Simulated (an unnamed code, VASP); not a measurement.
**GaCuSe2 in two plane-wave programs**

Aim: how closely do two programs agree when they are given the same cell, functional and k mesh? The cell is taken from a series of runs on this material, whose earlier steps may have relaxed, scaled, displaced or heated it; both programs get it as it stands.

Program: the unnamed code. Level of theory: plane waves, with VASP 6.6.1 beside it; G0W0 gap at PBE, DFT+U. Results are calculated unless marked as measured.

In doubt: one-shot GW on d or f shells is unsure (step 3), so the values of those runs are not to be relied on.

## Step 1: The starting structure

Symmetry: I-42d, No. 122, tetragonal system. Conventional cell: a = 5.619 Å, b = 5.619 Å, c = 11.026 Å, α = 90.00°, β = 90.00°, γ = 90.00°. Ga has 4 Se at 2.42 Å nearest. Nearest to Cu lie 4 Se at 2.42 Å. Nearest to Se lie 2 Ga at 2.42 Å and 2 Cu at 2.42 Å. Farther neighbours and most contacts between anions are not listed.

## Step 2: VASP: G0W0 gap, PBE, DFT+U

Quasiparticle shifts depend on high empty states and on the cores, so they are the hardest test of two PAW sets.

Lines of VASP's logs that name or quote its potential files are left out.

The run reads the wave functions of an earlier VASP run, which isn't shown here.

File INCAR:

```
SYSTEM = GaCuSe2
PREC = Accurate
ENCUT = 500
ISMEAR = 0
SIGMA = 0.01
LREAL = .FALSE.
GGA = PE
NBANDS = 784
LASPH = .TRUE.
LMAXMIX = 4
ALGO = EVGW0
NELMGW = 1
ENCUTGW = 150
NOMEGA = 64
PRECFOCK = Fast
NBANDSGW = 64
LWAVE = .FALSE.
LCHARG = .FALSE.
```

File POSCAR:

```
GaCuSe2
1.0
   -2.8095500000      2.8095500000      5.5130000000
    2.8095500000     -2.8095500000      5.5130000000
    2.8095500000      2.8095500000     -5.5130000000
Ga Cu Se
2 2 4
Direct
    0.5000000000      0.5000000000      0.0000000000
    0.2500000000      0.7500000000      0.5000000000
    0.0000000000      0.0000000000      0.0000000000
    0.7500000000      0.2500000000      0.5000000000
    0.3750000000      0.3756200000      0.5006200000
    0.6243800000      0.1250000000      0.9993800000
    0.8750000000      0.8743800000      0.4993800000
    0.1256200000      0.6250000000      0.0006200000
```

File KPOINTS:

```
Automatic mesh
0
Gamma
4 4 4
0 0 0
```

Potentials, in the order of the species: Ga_d_GW, Cu_sv_GW and Se_GW (PBE family, release 64).

Command:

```
$ mpirun -np 16 vasp_std
```

Numbers of over 12 decimals in the logs are rounded to 6 here.

Output:

```text
[banner, memory and clock lines left out]
running   16 mpi-ranks, on    1 nodes
 distrk:  each k-point on   16 cores,    1 groups
 distr:  one band on    1 cores,   16 groups

 POSCAR found type information on POSCAR GaCuSe
 POSCAR found :  3 types and       8 ions
|                                                                             |
|           W    W    AA    RRRRR   N    N  II  N    N   GGGG   !!!           |
|           W    W   A  A   R    R  NN   N  II  NN   N  G    G  !!!           |
|           W    W  A    A  R    R  N N  N  II  N N  N  G       !!!           |
|           W WW W  AAAAAA  RRRRR   N  N N  II  N  N N  G  GGG   !            |
|           WW  WW  A    A  R   R   N   NN  II  N   NN  G    G                |
|           W    W  A    A  R    R  N    N  II  N    N   GGGG   !!!           |
|                                                                             |
|     For optimal performance we recommend to set                             |
|       NCORE = 2 up to number-of-cores-per-socket                            |
|     NCORE specifies how many cores store one orbital (NPAR=cpu/NCORE).      |
|     This setting can greatly improve the performance of VASP for DFT.       |
|     The default, NCORE=1 might be grossly inefficient on modern             |
|     multi-core architectures or massively parallel machines. Do your [...]  |
|     Unfortunately you need to use the default for GW and RPA                |
|     calculations (for HF NCORE is supported but not extensively tested      |
|     yet).                                                                   |
|                                                                             |

|                                                                             |
|           W    W    AA    RRRRR   N    N  II  N    N   GGGG   !!!           |
|           W    W   A  A   R    R  NN   N  II  NN   N  G    G  !!!           |
|           W    W  A    A  R    R  N N  N  II  N N  N  G       !!!           |
|           W WW W  AAAAAA  RRRRR   N  N N  II  N  N N  G  GGG   !            |
|           WW  WW  A    A  R   R   N   NN  II  N   NN  G    G                |
|           W    W  A    A  R    R  N    N  II  N    N   GGGG   !!!           |
|                                                                             |
|     The default for ENCUTGWSOFT is different in this version of VASP.       |
|     please manually set ENCUTGWSOFT =150 in the INCAR file.                 |
|                                                                             |

 LDA part: xc-table for (Slater+PW92), standard interpolation
 found WAVECAR, reading the header
 POSCAR, INCAR and KPOINTS ok, starting setup
 FFT: planning ... GRIDC
 FFT: planning ... GRID_SOFT
 FFT: planning ... GRID
 reading WAVECAR
 the WAVECAR file was read successfully
 initial charge from wavefunction

 The Fermi energy was updated, please check that it is located mid-gap
 values below the HOMO (VB) or above the LUMO (CB) will cause erroneous energies
 E-fermi :   4.0528

 calculate exact exchange contribution
 the WAVEDER file was read successfully
|                                                                             |
|           W    W    AA    RRRRR   N    N  II  N    N   GGGG   !!!           |
|           W    W   A  A   R    R  NN   N  II  NN   N  G    G  !!!           |
|           W    W  A    A  R    R  N N  N  II  N N  N  G       !!!           |
|           W WW W  AAAAAA  RRRRR   N  N N  II  N  N N  G  GGG   !            |
|           WW  WW  A    A  R   R   N   NN  II  N   NN  G    G                |
|           W    W  A    A  R    R  N    N  II  N    N   GGGG   !!!           |
|                                                                             |
|     Automatic setting of frequency mesh for GW failed. Frequency mesh       |
|     properly not suitable for determining QP energies. Consider             |
|     increasing number of kpoints.                                           |
|                                                                             |

energies w=
    0.000    0.000    1.201    0.000    2.400    0.000    3.594    0.000
    4.780    0.000    5.957    0.000    7.122    0.000    8.274    0.000
    9.412    0.000   10.536    0.000   11.645    0.000   12.738    0.000
   13.817    0.000   14.881    0.000   15.932    0.000   16.971    0.000
   17.999    0.000   19.017    0.000   20.027    0.000   21.031    0.000
   22.030    0.000   23.026    0.000   24.022    0.000   25.020    0.000
   26.021    0.000   27.029    0.000   28.045    0.000   29.073    0.000
   30.115    0.000   31.175    0.000   32.255    0.000   33.361    0.000
   34.494    0.000   35.661    0.000   36.865    0.000   38.111    0.000
   39.407    0.000   40.758    0.000   42.173    0.000   43.659    0.000
   45.227    0.000   46.888    0.000   48.655    0.000   50.544    0.000
   52.573    0.000   54.763    0.000   57.140    0.000   59.735    0.000
   62.585    0.000   65.737    0.000   69.246    0.000   73.185    0.000
   77.643    0.000   82.739    0.000   88.624    0.000   95.504    0.000
  103.660    0.000  113.483    0.000  125.545    0.000  140.702    0.000
  160.309    0.000  186.633    0.000  223.789    0.000  280.091    0.000
 responsefunction array rank=     736
 LDA part: xc-table for (Slater+PW92), standard interpolation

 allocating   4 responsefunctions rank=   736
 shmem allocating  64 responsefunctions rank=   736
 response function shared by NCSHMEM nodes    1
 Doing            4  frequencies on each core in blocks of           64
NQ=   1    0.0000    0.0000    0.0000,
|.........|.........|.........|.........|.........|.........|.........|.........
 performed       5472000 updates of chi_q(r,r)
 total number of BLAS operations      23137.97 Gflops
NQ=   2    0.2500    0.0000    0.0000,
|.........|.........|.........|.........|.........|.........|.........|.........
 performed      15259000 updates of chi_q(r,r)
 total number of BLAS operations      64749.34 Gflops
NQ=   3    0.5000    0.0000    0.0000,
|.........|.........|.........|.........|.........|.........|.........|.........
 performed      23340000 updates of chi_q(r,r)
 total number of BLAS operations      99391.04 Gflops
NQ=   4    0.2500    0.2500    0.0000,
|.........|.........|.........|.........|.........|.........|.........|.........
 performed      32324000 updates of chi_q(r,r)
 total number of BLAS operations     137379.91 Gflops
NQ=   5    0.5000    0.2500    0.0000,
|.........|.........|.........|.........|.........|.........|.........|.........
 performed      42914000 updates of chi_q(r,r)
 total number of BLAS operations     181788.97 Gflops
NQ=   6   -0.2500    0.2500    0.0000,
|.........|.........|.........|.........|.........|.........|.........|.........
 performed      51095000 updates of chi_q(r,r)
 total number of BLAS operations     215720.37 Gflops
NQ=   7    0.5000    0.5000    0.0000,
|.........|.........|.........|.........|.........|.........|.........|.........
 performed      57570000 updates of chi_q(r,r)
 total number of BLAS operations     242279.13 Gflops
NQ=   8    0.2500    0.2500    0.2500,
|.........|.........|.........|.........|.........|.........|.........|.........
 performed      63343000 updates of chi_q(r,r)
 total number of BLAS operations     266488.98 Gflops
NQ=   9   -0.2500    0.2500    0.2500,
|.........|.........|.........|.........|.........|.........|.........|.........
 performed      71524000 updates of chi_q(r,r)
 total number of BLAS operations     300609.15 Gflops
NQ=  10    0.5000    0.5000    0.2500,
|.........|.........|.........|.........|.........|.........|.........|.........
 performed      79705000 updates of chi_q(r,r)
 total number of BLAS operations     335108.42 Gflops
NQ=  11   -0.2500    0.5000    0.2500,
|.........|.........|.........|.........|.........|.........|.........|.........
 performed      89492000 updates of chi_q(r,r)
 total number of BLAS operations     376605.71 Gflops
NQ=  12   -0.2500   -0.2500    0.2500,
|.........|.........|.........|.........|.........|.........|.........|.........
 performed      96068000 updates of chi_q(r,r)
 total number of BLAS operations     404411.11 Gflops
NQ=  13    0.5000    0.5000    0.5000,
|.........|.........|.........|.........|.........|.........|.........|.........
 performed     101540000 updates of chi_q(r,r)
 total number of BLAS operations     428125.50 Gflops
 resolving degeneracies of screened two electron integrals

 calculate QP shifts <psi_nk| G(iteration)W_0 |psi_nk>: iteration 1
 entering main loop
```

Parts of OUTCAR (step 2):

```text
ion  position               nearest neighbor table
   1  0.500  0.500  0.000-   7 2.42   8 2.42   5 2.42   6 2.42
   2  0.250  0.750  0.500-   5 2.42   6 2.42   8 2.42   7 2.42
   3  0.000  0.000  0.000-   6 2.42   8 2.42   7 2.42   5 2.42
   4  0.750  0.250  0.500-   5 2.42   7 2.42   6 2.42   8 2.42
   5  0.375  0.376  0.501-   2 2.42   1 2.42   4 2.42   3 2.42
   6  0.624  0.125  0.999-   2 2.42   1 2.42   4 2.42   3 2.42
   7  0.875  0.874  0.499-   1 2.42   2 2.42   3 2.42   4 2.42
   8  0.126  0.625  0.001-   1 2.42   2 2.42   3 2.42   4 2.42

  LATTYP: Found a body centered tetragonal cell.
 ALAT       =     5.6191000000
 C/A-ratio  =     1.9622359453

 Subroutine GETGRP returns: Found  8 space group operations
 (whereof  4 operations were pure point group operations)

The static configuration has the point symmetry S_4 .
 The point group associated with its full space group is D_2d.

 Found     13 irreducible k-points:

   k-points           NKPTS =     13   k-points in BZ     NKDIM =     64   number of bands    NBANDS=    784

   dimension x,y,z NGX =    50 NGY =   50 NGZ =   50
   dimension x,y,z NGXF=   100 NGYF=  100 NGZF=  100

   ENCUT  =  500.0 eV  36.75 Ry    6.06 a.u.  12.39 12.39 12.39*2*pi/ulx,y,z

   NELECT =      88.0000    total number of electrons

  energy-cutoff  :      500.00
  volume of cell :      174.07
      direct lattice vectors                 reciprocal lattice vectors
    -2.809550000  2.809550000  5.513000000     0.000000000  0.177964443  0.090694722
     2.809550000 -2.809550000  5.513000000     0.177964443  0.000000000  0.090694722
     2.809550000  2.809550000 -5.513000000     0.177964443  0.177964443  0.000000000

 k-points in reciprocal lattice and weights: Automatic mesh
   0.00000000  0.00000000  0.00000000       0.016
   0.25000000  0.00000000  0.00000000       0.125
   0.50000000  0.00000000  0.00000000       0.062
   0.25000000  0.25000000  0.00000000       0.125
   0.50000000  0.25000000  0.00000000       0.250
  -0.25000000  0.25000000  0.00000000       0.062
   0.50000000  0.50000000  0.00000000       0.031
   0.25000000  0.25000000  0.25000000       0.031
  -0.25000000  0.25000000  0.25000000       0.062
   0.50000000  0.50000000  0.25000000       0.062
  -0.25000000  0.50000000  0.25000000       0.125
  -0.25000000 -0.25000000  0.25000000       0.031
   0.50000000  0.50000000  0.50000000       0.016

 E-fermi :   4.0528

 QP shifts <psi_nk| G(iteration)W_0 |psi_nk>: iteration 1
 for sc-GW calculations column KS-energies equals QP-energies in previous step
 and V_xc(KS)=  KS-energies - (<T + V_ion + V_H > + <T+V_H+V_ion>^1  + <V_x>^1)
 k-point   1 :       0.0000    0.0000    0.0000
  band No.  KS-energies  QP-energies   sigma(KS)   V_xc(KS)     V^pw_x(r,r')   Z            occupation Imag(sigma)
    ...
     41       2.2130       1.8693     -28.1617     -27.6675     -35.3176       0.6956       2.0000       0.8644
     42       3.7441       3.2824     -21.1557     -20.5377     -24.7291       0.7470       2.0000       0.4540
     43       3.7441       3.2824     -21.1557     -20.5377     -24.7291       0.7470       2.0000       0.4540
     44       3.8673       3.3998     -21.4321     -20.8056     -25.0989       0.7463       2.0000       0.4604
     45       4.2384       4.6435     -10.8795     -11.3853      -7.6513       0.8010       0.0000      -0.2630
     46       5.8824       6.0795     -10.3253     -10.5708      -7.1547       0.8028       0.0000      -0.3292
     47       6.2479       6.6894     -12.3135     -12.8720      -9.1291       0.7905       0.0000      -0.3420
     48       7.9737       8.3443     -10.1421     -10.6072      -6.0347       0.7971       0.0000      -0.4533
    ...

 k-point   2 :       0.2500    0.0000    0.0000
  band No.  KS-energies  QP-energies   sigma(KS)   V_xc(KS)     V^pw_x(r,r')   Z            occupation Imag(sigma)
    ...
     41       2.3488       1.9528     -25.9170     -25.3584     -32.1261       0.7089       2.0000       0.7719
     42       2.7419       2.3986     -24.4687     -23.9916     -29.8192       0.7195       2.0000       0.6690
     43       3.2437       2.7722     -21.6096     -20.9728     -25.6930       0.7403       2.0000       0.5267
     44       3.6208       3.1457     -21.5515     -20.9124     -25.4477       0.7434       2.0000       0.4933
     45       5.5880       5.9897     -12.2155     -12.7235      -9.1510       0.7908       0.0000      -0.2911
     46       6.5324       6.9990     -11.9044     -12.4946      -8.4930       0.7906       0.0000      -0.3698
     47       6.8223       7.0639     -10.2830     -10.5843      -6.8063       0.8016       0.0000      -0.3736
     48       7.3300       7.6830     -10.4203     -10.8619      -6.6172       0.7993       0.0000      -0.4040
    ...

 k-point   3 :       0.5000    0.0000    0.0000
  band No.  KS-energies  QP-energies   sigma(KS)   V_xc(KS)     V^pw_x(r,r')   Z            occupation Imag(sigma)
    ...
     41       2.4718       2.0465     -24.3711     -23.7792     -29.8718       0.7185       2.0000       0.6966
     42       2.5702       2.1387     -24.0180     -23.4184     -29.5175       0.7195       2.0000       0.7023
     43       2.7129       2.2647     -24.0931     -23.4708     -29.5025       0.7201       2.0000       0.6827
     44       3.2910       2.8074     -22.1625     -21.5060     -26.5857       0.7365       2.0000       0.5620
     45       6.1752       6.6849     -11.8900     -12.5360      -8.3807       0.7889       0.0000      -0.3591
     46       6.5670       7.0641     -11.3022     -11.9301      -7.5885       0.7917       0.0000      -0.3921
     47       7.2172       7.5108      -9.7751     -10.1417      -5.8833       0.8010       0.0000      -0.4117
     48       8.1482       8.5874     -10.5577     -11.1100      -6.3389       0.7954       0.0000      -0.4671
    ...

 k-point   4 :       0.2500    0.2500    0.0000
  band No.  KS-energies  QP-energies   sigma(KS)   V_xc(KS)     V^pw_x(r,r')   Z            occupation Imag(sigma)
    ...
     41       2.4678       2.0267     -24.7536     -24.1371     -30.5754       0.7154       2.0000       0.7418
     42       2.6995       2.2534     -24.2245     -23.6039     -29.7152       0.7188       2.0000       0.6891
     43       3.3921       2.9186     -21.9278     -21.2873     -26.0752       0.7393       2.0000       0.5244
     44       3.4395       2.9554     -21.8175     -21.1636     -25.9385       0.7404       2.0000       0.5236
     45       5.3402       5.7630     -11.1832     -11.7147      -7.8417       0.7954       0.0000      -0.3103
     46       6.0987       6.5266     -11.7909     -12.3309      -8.5217       0.7923       0.0000      -0.3424
     47       6.8509       7.1470     -10.1507     -10.5198      -6.4400       0.8022       0.0000      -0.3808
     48       7.0340       7.3080      -9.9877     -10.3290      -6.2591       0.8025       0.0000      -0.3872
    ...

[... 4 further parts left out ...]
```

## Correction: the frequency grid was too coarse

The log of VASP's run of step 2 flags a fault:

```text
 -----------------------------------------------------------------------------
|                                                                             |
|           W    W    AA    RRRRR   N    N  II  N    N   GGGG   !!!           |
|           W    W   A  A   R    R  NN   N  II  NN   N  G    G  !!!           |
|           W    W  A    A  R    R  N N  N  II  N N  N  G       !!!           |
|           W WW W  AAAAAA  RRRRR   N  N N  II  N  N N  G  GGG   !            |
|           WW  WW  A    A  R   R   N   NN  II  N   NN  G    G                |
|           W    W  A    A  R    R  N    N  II  N    N   GGGG   !!!           |
|                                                                             |
|     Automatic setting of frequency mesh for GW failed. Frequency mesh       |
|     properly not suitable for determining QP energies. Consider             |
|     increasing number of kpoints.                                           |
|                                                                             |
 -----------------------------------------------------------------------------
```

The input set NOMEGA = 64 and nothing else about the grid, which reaches 280 eV with a spacing of 1.12 eV near 10 eV. Its first step, 1.20 eV, is too large beside a starting gap of 0.37 eV. The warning suggests more k points, but the grid itself can be refined on the same mesh. Unless CSHIFT is set, fewer frequencies also mean a wider broadening of the response, and a wide broadening shifts the quasiparticle levels.

The rerun takes more frequencies, sets the end of the grid's dense part (OMEGAMAX), and fixes CSHIFT so that grid and broadening can be tested one at a time. After a fresh ground state and empty bands, the GW step runs with these changes:

```diff
-NOMEGA = 64
+NOMEGA = 384
+MAXMEM = 1400
+OMEGAMAX = 30
+CSHIFT = 0.2
```

MAXMEM only caps each rank's memory. Started by `mpirun -np 28 vasp_std`, it gives these band edges in OUTCAR:

```text
 k-point   1 :       0.0000    0.0000    0.0000
  band No.  KS-energies  QP-energies   sigma(KS)   V_xc(KS)     V^pw_x(r,r')   Z            occupation Imag(sigma)
    ...
     44       3.8673       3.6236     -21.1566     -20.8056     -25.0988       0.6942       2.0000       0.0625
     45       4.2383       4.4559     -11.0955     -11.3853      -7.6513       0.7509       0.0000      -0.0518
```

The series that tests it:

| run | NOMEGA | OMEGAMAX (eV) | CSHIFT (eV) | spacing near 10 eV (eV) | grid warning | gap (eV) |
| --- | --- | --- | --- | --- | --- | --- |
| first run | 64 | default | default | 1.12 | yes | 1.244 |
| the same again | 64 | default | default | 1.12 | yes | 1.244 |
| test | 192 | 30 | 0.4 | 0.13 | no | 0.898 |
| test | 192 | 30 | 0.2 | 0.13 | no | 0.836 |
| rerun | 384 | 30 | 0.2 | 0.15 | no | 0.832 |
| test | 384 | 30 | 0.1 | 0.15 | no | 0.802 |

Doubling the grid from 192 to 384 points moves the gap by 4 meV, and the warning is gone. By the logs the larger grid is no finer near 10 eV, so it doesn't test the spacing there. Halving the broadening from 0.4 to 0.2 eV moves it by 62 meV, and halving it again by 31 meV. So the frequency integration is still uncertain by about 0.07 eV. Differences are taken before rounding. The first run was on 16 MPI ranks of Intel Xeon Platinum 8488C (Sapphire Rapids), shared host. The new runs used another build of VASP 6.6.1, on 28 MPI ranks of AMD EPYC (Zen 4) in a virtual machine, shared host.

The quasiparticle gap on this mesh is 0.83 eV, not 1.24 eV: the first grid put it 0.41 eV (49 %) too high. Anything else that rests on VASP's first quasiparticle levels still carries the first grid's error. Convergence in the bands, the response cutoff and the k mesh is a separate matter, which this test doesn't settle.

(Continued in part 2 of 2.)

[Lines on the potential files, build, host, timing and source positions are cut from VASP's logs without a mark.]

[Logs are printed without paths, hosts, clocks, repeated set-up lines and the standing remarks that a program may print on its own settings, such as how far it seeks lower states.]

[Hosts, paths, dates, database ids (printed as entryN), source tags and the programs' standing remarks are cut or masked in the printed files.]
